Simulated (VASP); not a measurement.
# HfTe with RPBE + D4: from relaxation to properties, part 4 of 4

Aim: relax HfTe, then compute properties on the relaxed cell. The cell is invented: it takes the structure of COD entry 9008617, CeTe (space group 225 there), with some of its atoms replaced by other elements, volume scaled by an estimate. It may not be a known or stable phase.

VASP 6.6.1, plane waves and PAW; the level of theory is named at each step.

Still holding for the runs below: The k-mesh is coarse for a metal. Spin-orbit coupling is off here; it can split and shift levels that hold much weight on Hf and Te by tenths of an eV or more.

So far. Step 6 (Total and projected DOS (RPBE + D4)): The finer mesh and the other smearing move the Fermi level by -0.07 eV from the 7×7×7 run, one measure of the sampling error in the zero of the bands above. Step 7 (Bands along the symmetry lines (r2SCAN)): At these settings, which differ from those of the relaxation, the cell is under a pressure of 1.8 GPa.

The structure was built from a prototype and need not be the compound's stable phase.

### Step 8. Bands along the symmetry lines (TB-mBJ)

This step: TB-mBJ; plane waves and PAW (Hf_pv, Te); invented cell (VASP 6.6.1).

Levels along the symmetry lines show where the bands peak and cross; KPOINTS_OPT computes them in the converged potential. TB-mBJ is a local potential fitted to gaps: it costs far less than a hybrid but gives no energy.

INCAR reads:

```
SYSTEM = HfTe
PREC = Accurate
ENCUT = 400
EDIFF = 1E-06
NELM = 150
ISMEAR = 0
SIGMA = 0.05
LREAL = .FALSE.
ALGO = Normal
METAGGA = MBJ
LASPH = .TRUE.
LORBIT = 11
LWAVE = .FALSE.
LCHARG = .FALSE.
```

POSCAR reads:

```
HfTe
1.0
    0.0000000000      2.8789042344      2.8789042344
    2.8789042344      0.0000000000      2.8789042344
    2.8789042344      2.8789042344      0.0000000000
Hf Te
1 1
Direct
    0.0000000000      0.0000000000      0.0000000000
    0.5000000000      0.5000000000      0.5000000000
```

KPOINTS reads:

```
Automatic mesh
0
Gamma
7 7 7
0 0 0
```

KPOINTS_OPT reads:

```
Line mode
16
Line-mode
Reciprocal
  0.00000000   0.00000000   0.00000000 GAMMA
  0.50000000   0.00000000   0.50000000 X

  0.50000000   0.00000000   0.50000000 X
  0.50000000   0.25000000   0.75000000 W

  0.50000000   0.25000000   0.75000000 W
  0.37500000   0.37500000   0.75000000 K

  0.37500000   0.37500000   0.75000000 K
  0.00000000   0.00000000   0.00000000 GAMMA

  0.00000000   0.00000000   0.00000000 GAMMA
  0.50000000   0.50000000   0.50000000 L

  0.50000000   0.50000000   0.50000000 L
  0.62500000   0.25000000   0.62500000 U

  0.62500000   0.25000000   0.62500000 U
  0.50000000   0.25000000   0.75000000 W

  0.50000000   0.25000000   0.75000000 W
  0.50000000   0.50000000   0.50000000 L

  0.50000000   0.50000000   0.50000000 L
  0.37500000   0.37500000   0.75000000 K

  0.62500000   0.25000000   0.62500000 U
  0.50000000   0.00000000   0.50000000 X
```

Potentials, in the order of the species: Hf_pv and Te (PBE family, release 64).

Command:

```sh
> mpirun -np 1 vasp_std
```

What it wrote:

```text
[... set-up lines as in an earlier step ...]
 entering main loop
       N       E                     dE             d eps       ncg     rms          rms(c)
DAV:   1     0.113594858148E+04    0.11359E+04   -0.68643E+03   488   0.952E+02
DAV:   2     0.109017435669E+04   -0.45774E+02   -0.43224E+02   592   0.184E+02
DAV:   3     0.108827960787E+04   -0.18947E+01   -0.18364E+01   644   0.291E+01
[... 17 lines left out ...]
DAV:  21     0.109025073720E+04    0.42079E-03   -0.51025E-07   240   0.553E-03    0.158E-03
DAV:  22     0.109025110511E+04    0.36791E-03   -0.48559E-07   240   0.476E-03    0.117E-03
DAV:  23     0.109025123853E+04    0.13342E-03   -0.74983E-08   240   0.235E-03    0.140E-03
DAV:  24     0.109025120322E+04   -0.35310E-04   -0.98806E-09   240   0.928E-04    0.119E-03
DAV:  25     0.109025109339E+04   -0.10983E-03   -0.42825E-08   240   0.149E-03    0.403E-04
DAV:  26     0.109025106734E+04   -0.26055E-04   -0.83718E-09   240   0.866E-04    0.393E-04
DAV:  27     0.109025100469E+04   -0.62646E-04   -0.17906E-08   240   0.881E-04    0.372E-04
DAV:  28     0.109025099129E+04   -0.13398E-04   -0.40150E-09   240   0.552E-04    0.312E-04
DAV:  29     0.109025097463E+04   -0.16661E-04   -0.12486E-09   240   0.248E-04    0.197E-04
DAV:  30     0.109025098388E+04    0.92456E-05   -0.52270E-10   240   0.181E-04    0.684E-05
DAV:  31     0.109025097925E+04   -0.46278E-05   -0.15593E-10   240   0.988E-05    0.130E-04
DAV:  32     0.109025098509E+04    0.58456E-05   -0.87486E-11   240   0.764E-05    0.715E-05
DAV:  33     0.109025098766E+04    0.25674E-05   -0.45693E-11   240   0.543E-05    0.675E-05
DAV:  34     0.109025099387E+04    0.62032E-05   -0.10588E-10   240   0.705E-05    0.315E-05
DAV:  35     0.109025099264E+04   -0.12204E-05   -0.37807E-11   240   0.467E-05    0.379E-05
DAV:  36     0.109025099286E+04    0.21184E-06   -0.62647E-12   240   0.157E-05
 [... a notice as in an earlier step ...]

   1 F= 0.10902510E+04 E0= 0.10902527E+04  d E =-.334596E-02
 Start KPOINTS_OPT (optional k-point list driver)
k-point batch [1-20\160]
       N       E                     dE             ncg
DAV:   1    -0.123796716639E+04   -0.65133E+04      488
DAV:   2    -0.219440569909E+04   -0.95644E+03      616
DAV:   3    -0.223508973877E+04   -0.40684E+02      572
DAV:   4    -0.223641152283E+04   -0.13218E+01      616
DAV:   5    -0.223647248107E+04   -0.60958E-01      592
DAV:   6    -0.223647636729E+04   -0.38862E-02      620
DAV:   7    -0.223647638804E+04   -0.20748E-04      476
DAV:   8    -0.223647638903E+04   -0.98962E-06      348
[...]
k-point batch [141-160\160]
       N       E                     dE             ncg
DAV:   1    -0.135015400835E+04   -0.11750E+05      488
DAV:   2    -0.228920691122E+04   -0.93905E+03      628
DAV:   3    -0.232771603673E+04   -0.38509E+02      572
DAV:   4    -0.232836261622E+04   -0.64658E+00      600
DAV:   5    -0.232837984667E+04   -0.17230E-01      628
DAV:   6    -0.232838028112E+04   -0.43446E-03      636
DAV:   7    -0.232838029296E+04   -0.11835E-04      512
DAV:   8    -0.232838029340E+04   -0.44365E-06      396
```

Wall time 39 s (1 MPI rank of Intel Xeon 6975P-C (Granite Rapids), shared host); peak memory 0.17 GiB.

OUTCAR, selected parts (step 8):

```text
   NELECT =      16.0000    total number of electrons

 E-fermi :   8.7085

 k-point     1 :       0.0000    0.0000    0.0000
  band No.  band energies     occupation
    ...
      8       7.5495      2.00000
      9       7.5495      2.00000
     10       7.5496      2.00000
     11       8.1014      2.00000
     12       8.1014      2.00000

  Total       15.1514996     15.1514996     15.1514996      0.0000000      0.0000000     -0.0000000
  in kB      508.6915794    508.6915794    508.6915794      0.0000000      0.0000000     -0.0000000
  external PRESSURE =     508.6915794 kB  Pullay stress =       0.0000000 kB

 POSITION                                       TOTAL-FORCE (eV/Angst)
 -----------------------------------------------------------------------------------
      0.00000      0.00000      0.00000         0.000000      0.000000      0.000000
      2.87890      2.87890      2.87890         0.000000     -0.000000     -0.000000
 -----------------------------------------------------------------------------------
    total drift:                                0.000000      0.000000      0.000000

  FREE ENERGIE OF THE ION-ELECTRON SYSTEM (eV)
  ---------------------------------------------------
  free  energy   TOTEN  =      1090.2509928567 eV

  energy  without entropy=     1090.2543388206  energy(sigma->0) =     1090.25266584

[... 8 parts as in an earlier step ...]

[... 9 further parts left out ...]
```

This functional is a potential without an energy, so its energies, forces and stress mean nothing and are not read.

Numbers from this step:

```yaml
scf_cycles: 36
fermi_energy: 8.709 eV
```

The electronic bands at the labelled points (eV, zero at the Fermi level; # counts the bands kept in this run, so #1 is VASP's band 5):

```csv
point,#1,#2,#3,#4,#5,#6
Γ,-2.53,-2.53,-2.53,-1.16,-1.16,-1.16
0.53 of the way,-6.19,-3.84,-3.84,-2.25,-0.11,1.22
X,-6.40,-4.11,-4.11,-2.88,-0.11,0.38
0.53 of the way,-6.23,-5.18,-5.03,-1.51,0.16,1.46
W,-5.81,-5.79,-5.79,0.20,0.20,0.20
0.47 of the way,-6.08,-6.02,-5.13,-0.79,0.60,0.93
K,-6.20,-6.12,-4.69,-1.37,1.11,1.35
0.47 of the way,-6.47,-4.76,-4.72,-0.25,0.42,0.64
Γ,-2.53,-2.53,-2.53,-1.16,-1.16,-1.16
0.47 of the way,-5.55,-4.16,-4.16,-0.44,-0.38,-0.38
L,-7.96,-5.11,-5.11,1.05,1.05,1.14
0.47 of the way,-7.52,-5.40,-5.00,0.09,0.90,1.04
U,-6.20,-6.12,-4.69,-1.37,1.11,1.35
0.47 of the way,-6.11,-6.05,-5.04,-0.91,0.68,1.02
W,-5.81,-5.79,-5.79,0.20,0.20,0.20
0.47 of the way,-7.21,-5.51,-5.04,0.06,0.33,1.29
L,-7.96,-5.11,-5.11,1.05,1.05,1.14
0.47 of the way,-7.52,-5.40,-5.00,0.09,0.90,1.04
K,-6.20,-6.12,-4.69,-1.37,1.11,1.35
jump to U,-6.20,-6.12,-4.69,-1.37,1.11,1.35
0.47 of the way,-6.32,-5.09,-4.33,-2.21,0.46,0.88
X,-6.40,-4.11,-4.11,-2.88,-0.11,0.38
```

Of the projections kept (Hf, Te), the largest for each band there, as a share of the weight inside these atoms' spheres; weight between the spheres isn't counted:

```csv
point,#1,#2,#3,#4,#5,#6
Γ,Te 0.90,Te 0.90,Te 0.90,Hf 0.91,Hf 0.91,Hf 0.91
X,Te 0.67,Te 0.78,Te 0.78,Hf 0.88,Hf 0.78,Hf 0.90
W,Te 0.64,Te 0.65,Te 0.65,Hf 0.85,Hf 0.82,Hf 0.82
K,Te 0.63,Te 0.66,Te 0.67,Hf 0.84,Hf 0.81,Hf 0.99
Γ,Te 0.90,Te 0.90,Te 0.90,Hf 0.91,Hf 0.91,Hf 0.91
L,Te 0.61,Te 0.59,Te 0.59,Hf 0.99,Hf 0.99,Hf 0.96
```

The electronic bands as a text plot (rows in eV):

```
    1.3 |    **    **   ***               *  ****   *****   ***
    0.9 |   *  *       ** ***           ******  *  *   ****** **
    0.5 |       ***  ***   ***          *  *     *   **   *    **
    0.1 |  *  *** *****     * *        *    *     ****          *
   -0.3 | ****   *   *    *  * *      *          * **      *
   -0.7 | *            *      ***   **       *              *
   -1.1 |*          *   **      ****          * *            *
   -1.5 | **                                   *
   -1.9 |   *      *                                          *
   -2.3 |    **                                                *
   -2.7 |*     ** *              ***                            *
   -3.0 | **     *              *  *
   -3.4 |   *                   *   *
   -3.8 | *  **                **   **
   -4.2 |      ****           **      *                        **
   -4.6 |  *       *    *    *         *      **             **
   -5.0 |          *   * ****  *     *  ******  *   *********  *
   -5.4 |   *       *      ** *            **    * * **   **
   -5.8 |            **  **                  **  ****       * *
   -6.2 |    *    ***  **             *        **            ***
   -6.6 |     ****       *   *                *    *            *
   -7.0 |                 ***          *     *      *       *
   -7.4 |                               *   *        *     *
   -7.8 |                                ***          *****
         Γ       X    W  K        Γ      L     U  W     L   K|U X
```

There is no gap at this level.

### Step 9. Total and projected DOS (RPBE + D4) with a changed input

This step: RPBE with D4; plane waves and PAW (Hf_pv, Te); invented cell (VASP 6.6.1).

Here the states are counted by energy and projected on the atoms. The mesh is finer than in the run before. Some settings are moved from the usual, to see what they do.

INCAR reads:

```
SYSTEM = HfTe
PREC = Accurate
ENCUT = 400
EDIFF = 1E-06
NELM = 100
ISMEAR = -5
SIGMA = 0.05
LREAL = .FALSE.
ALGO = Normal
GGA = RP
IVDW = 13
LORBIT = 11
LWAVE = .FALSE.
LCHARG = .FALSE.
NEDOS = 2001
```

POSCAR is that of step 8.

KPOINTS reads:

```
Automatic mesh
0
Gamma
12 12 12
0 0 0
```

Command:

```sh
> mpirun -np 1 vasp_std
```

What it wrote:

```text
[... set-up lines as in an earlier step ...]
 entering main loop
       N       E                     dE             d eps       ncg     rms          rms(c)
DAV:   1     0.396381879801E+02    0.39638E+02   -0.69127E+03  1736   0.959E+02
DAV:   2    -0.108152414022E+02   -0.50453E+02   -0.47368E+02  2156   0.191E+02
DAV:   3    -0.129245536765E+02   -0.21093E+01   -0.20694E+01  2244   0.313E+01
DAV:   4    -0.129581318845E+02   -0.33578E-01   -0.33595E-01  2012   0.463E+00
DAV:   5    -0.129590871593E+02   -0.95527E-03   -0.96631E-03  2412   0.628E-01    0.319E+01
DAV:   6    -0.125256077861E+02    0.43348E+00   -0.10696E+00  1860   0.599E+00    0.212E+01
DAV:   7    -0.125085007467E+02    0.17107E-01   -0.43372E-01  2044   0.409E+00    0.243E+00
DAV:   8    -0.124908498213E+02    0.17651E-01   -0.10052E-01  1836   0.193E+00    0.335E-01
DAV:   9    -0.124909025772E+02   -0.52756E-04   -0.29283E-03  1996   0.451E-01    0.154E-01
DAV:  10    -0.124909088038E+02   -0.62266E-05   -0.16495E-04  2052   0.806E-02    0.773E-02
DAV:  11    -0.124909130473E+02   -0.42435E-05   -0.73961E-05  1968   0.523E-02    0.337E-02
DAV:  12    -0.124909100887E+02    0.29586E-05   -0.87976E-06  1868   0.206E-02    0.597E-03
DAV:  13    -0.124909100987E+02   -0.10021E-07   -0.62325E-07  1008   0.661E-03
 [... a notice as in an earlier step ...]

   1 F= -.13885622E+02 E0= -.13885622E+02  d E =0.000000E+00
 [... a notice as in an earlier step ...]
```

It took 13 s on 1 MPI rank; peak memory 0.18 GiB.

Parts of OUTCAR (step 9):

```text
   k-points           NKPTS =     72   k-points in BZ     NKDIM =     72   number of bands    NBANDS=     12

   NELECT =      16.0000    total number of electrons

 E-fermi :   8.6073

 k-point     1 :       0.0000    0.0000    0.0000
  band No.  band energies     occupation
    ...
      8       7.5020      2.00000
      9       7.5020      2.00000
     10       7.5020      2.00000
     11       8.1152      2.27030
     12       8.1152      2.78711

  DFT-D4 for vdW energy calculation

  Edisp (eV):   -1.39471

  Total       0.06906     0.06906     0.06906     0.00000     0.00000    -0.00000
  in kB       2.31850     2.31850     2.31850     0.00000     0.00000    -0.00000
  external pressure =        2.32 kB  Pullay stress =        0.00 kB

 POSITION                                       TOTAL-FORCE (eV/Angst)
 -----------------------------------------------------------------------------------
      0.00000      0.00000      0.00000         0.000000      0.000000      0.000000
      2.87890      2.87890      2.87890         0.000000      0.000000     -0.000000
 -----------------------------------------------------------------------------------
    total drift:                               -0.000000      0.000000      0.000000

  FREE ENERGIE OF THE ION-ELECTRON SYSTEM (eV)
  ---------------------------------------------------
  free  energy   TOTEN  =       -13.8856223837 eV

  energy  without entropy=      -13.8856223837  energy(sigma->0) =      -13.88562238

[... 6 parts as in an earlier step ...]

[... 10 further parts left out ...]
```

The run converged, and its energy and pressure stay near those of the sound run.

Against the sound run on this cell (total and projected DOS (RPBE + D4)) the energy at zero smearing moves by -1.0 meV an atom and the pressure by -0.06 GPa.

The fault: the highest band is occupied at some k-points, so NBANDS is too small.

Settings moved from the usual: k-mesh = 12×12×12. KPOINTS differs too.

The mesh holds 72 irreducible points against 47.

### Step 10. Summary of results

```yaml
relaxed_volume: 23.86 Å³/atom
relaxed_conventional_cell_a_b_c: 5.758, 5.758, 5.758 Å
space_group_after_relaxing_within_0p02_a: Fm-3m (No. 225)
band_gap: none, a metal
dos_at_the_fermi_level: 1.70 states/eV/cell
band_gap_r2scan: none, a metal
band_gap_tb_mbj: none, a metal
```

With RPBE + D4, HfTe relaxes to 23.86 Å³/atom in space group Fm-3m (held by the symmetry of the run) and comes out as a metal. Band structure (RPBE + D4): Of the bands kept, 3 cross the Fermi level on this path. Bands along the symmetry lines (r2SCAN): Of the bands kept, 3 cross the Fermi level on this path. Bands along the symmetry lines (TB-mBJ): Of the bands kept, 3 cross the Fermi level on this path. The other levels ran on the cell relaxed with RPBE + D4, and without spin-orbit coupling unless named. Spin-orbit coupling is left out, and with elements this heavy it would split and shift bands near the Fermi level. The k-sampling is coarse for a metal, so the Fermi level, pressures and the shape of the cell carry errors. No search among competing phases was made. All values are for a static lattice at zero temperature.

### Rerun: too few bands

The log of the band run in step 8 has this warning:

```text
 -----------------------------------------------------------------------------
|                                                                             |
|           W    W    AA    RRRRR   N    N  II  N    N   GGGG   !!!           |
|           W    W   A  A   R    R  NN   N  II  NN   N  G    G  !!!           |
|           W    W  A    A  R    R  N N  N  II  N N  N  G       !!!           |
|           W WW W  AAAAAA  RRRRR   N  N N  II  N  N N  G  GGG   !            |
|           WW  WW  A    A  R   R   N   NN  II  N   NN  G    G                |
|           W    W  A    A  R    R  N    N  II  N    N   GGGG   !!!           |
|                                                                             |
|     Your highest band is occupied at some k-points! Unless you are          |
|     performing a calculation for an insulator or semiconductor, without     |
|     unoccupied bands, you have included TOO FEW BANDS!! Please increase     |
|     the parameter NBANDS in file INCAR to ensure that the highest band      |
|     is unoccupied at all k-points. It is always recommended to include      |
|     a few unoccupied bands to accelerate the convergence of                 |
|     molecular-dynamics runs (even for insulators or semiconductors),        |
|     since the presence of unoccupied bands improves wavefunction            |
|     prediction and helps to suppress 'band-crossings'.                      |
|                                                                             |
 -----------------------------------------------------------------------------
```

With 12 bands, the top one's occupation isn't zero at some k points. With no empty band above it, the run can't tell whether further states should be occupied. If they should, the Fermi level and all that follows from it are off.

The rerun has more bands. Changes to INCAR:

```diff
+KPAR = 2
+NBANDS = 32
```

KPAR shares the k points among the ranks. The runs of the test:

| run | bands | Fermi energy (eV) | wall time |
| --- | --- | --- | --- |
| first run | 12 | 8.709 | 39 s |
| the same again | 12 | 8.709 | 58 s |
| test | 24 | 8.709 | 64 s |
| rerun | 32 | 8.709 | 75 s |

The last two rows agree within 0.001 eV, so these results are converged in this setting to about that. The warning on the bands is gone from the rerun's log. The first run was on 1 MPI rank of Intel Xeon 6975P-C (Granite Rapids), shared host. The new runs used another build of VASP 6.6.1, on 2 MPI ranks of AMD EPYC (Zen 3) in a virtual machine, shared host.

The tabulated results hardly change.

### Rerun: too few bands and LASPH was left off

The log of the density-of-states run in step 9 has this warning:

```text
 -----------------------------------------------------------------------------
|                                                                             |
|           W    W    AA    RRRRR   N    N  II  N    N   GGGG   !!!           |
|           W    W   A  A   R    R  NN   N  II  NN   N  G    G  !!!           |
|           W    W  A    A  R    R  N N  N  II  N N  N  G       !!!           |
|           W WW W  AAAAAA  RRRRR   N  N N  II  N  N N  G  GGG   !            |
|           WW  WW  A    A  R   R   N   NN  II  N   NN  G    G                |
|           W    W  A    A  R    R  N    N  II  N    N   GGGG   !!!           |
|                                                                             |
|     Your highest band is occupied at some k-points! Unless you are          |
|     performing a calculation for an insulator or semiconductor, without     |
|     unoccupied bands, you have included TOO FEW BANDS!! Please increase     |
|     the parameter NBANDS in file INCAR to ensure that the highest band      |
|     is unoccupied at all k-points. It is always recommended to include      |
|     a few unoccupied bands to accelerate the convergence of                 |
|     molecular-dynamics runs (even for insulators or semiconductors),        |
|     since the presence of unoccupied bands improves wavefunction            |
|     prediction and helps to suppress 'band-crossings'.                      |
|                                                                             |
 -----------------------------------------------------------------------------
```

With 12 bands, the top one's occupation isn't zero at some k points. With no empty band above it, the run can't tell whether further states should be occupied. If they should, the Fermi level and all that follows from it are off.

The input of the same run doesn't set LASPH, which is off by default. Inside the PAW spheres, exchange and correlation then miss part of what the density's non-spherical shape contributes. That usually matters most for d and f shells, such as those of Hf, and VASP doesn't warn of it.

The rerun has more bands and turns LASPH on. Changes to INCAR:

```diff
+KPAR = 2
+NBANDS = 32
+LASPH = .TRUE.
```

KPAR shares the k points among the ranks. Started by `mpirun -np 2 vasp_std`, it ends with:

```text
DAV:  11    -0.124909477802E+02   -0.15404E-04   -0.24053E-05  5384   0.206E-02    0.776E-02
DAV:  12    -0.124909422659E+02    0.55143E-05   -0.32191E-06  5544   0.998E-03    0.117E-02
DAV:  13    -0.124909422426E+02    0.23301E-07   -0.70624E-07  3920   0.335E-03
   1 F= -.13885655E+02 E0= -.13885655E+02  d E =0.000000E+00
```

The runs of the test:

| run | bands | LASPH | pressure (GPa) | wall time |
| --- | --- | --- | --- | --- |
| first run | 12 | off | 0.23 | 13 s |
| the same again | 12 | off | 0.23 | 7.9 s |
| test | 24 | on | 0.23 | 12 s |
| rerun | 32 | on | 0.23 | 23 s |

The last two rows agree within 0.01 GPa, so these results are converged in these settings to about that. The warning on the bands is gone from the rerun's log. The first run was on 1 MPI rank of Intel Xeon 6975P-C (Granite Rapids), shared host. The new runs used another build of VASP 6.6.1, on 2 MPI ranks of AMD EPYC (Zen 4) in a virtual machine, shared host.

The same test was made on these other runs of the study:

| run | quantity | first | rerun | wall time, on various hosts |
| --- | --- | --- | --- | --- |
| RPBE with D4 cell relaxation, first cell vector 4.201 Å | volume (Å³/atom) | 23.861 | 23.862 | 12 s (1 rank) → 28 s (2 ranks) |
|  | lattice constant a (Å) | 5.758 | 5.758 |  |
| RPBE with D4 cell relaxation, first cell vector 4.071 Å | volume (Å³/atom) | 23.861 | 23.861 | 4.4 s (1 rank) → 11 s (2 ranks) |
|  | lattice constant a (Å) | 5.758 | 5.758 |  |

The tabulated results hardly change.

[Lines on the potential files, build, host, timing and source positions are cut from VASP's logs without a mark.]

[Logs are printed without paths, hosts, clocks, repeated set-up lines and the standing remarks that a program may print on its own settings, such as how far it seeks lower states.]

[Hosts, paths, dates, database ids (printed as entryN), source tags and the programs' standing remarks are cut or masked in the printed files.]

[In band tables of VASP the shares of atoms and orbitals are scaled to a sum of 1 inside the atoms' spheres.]
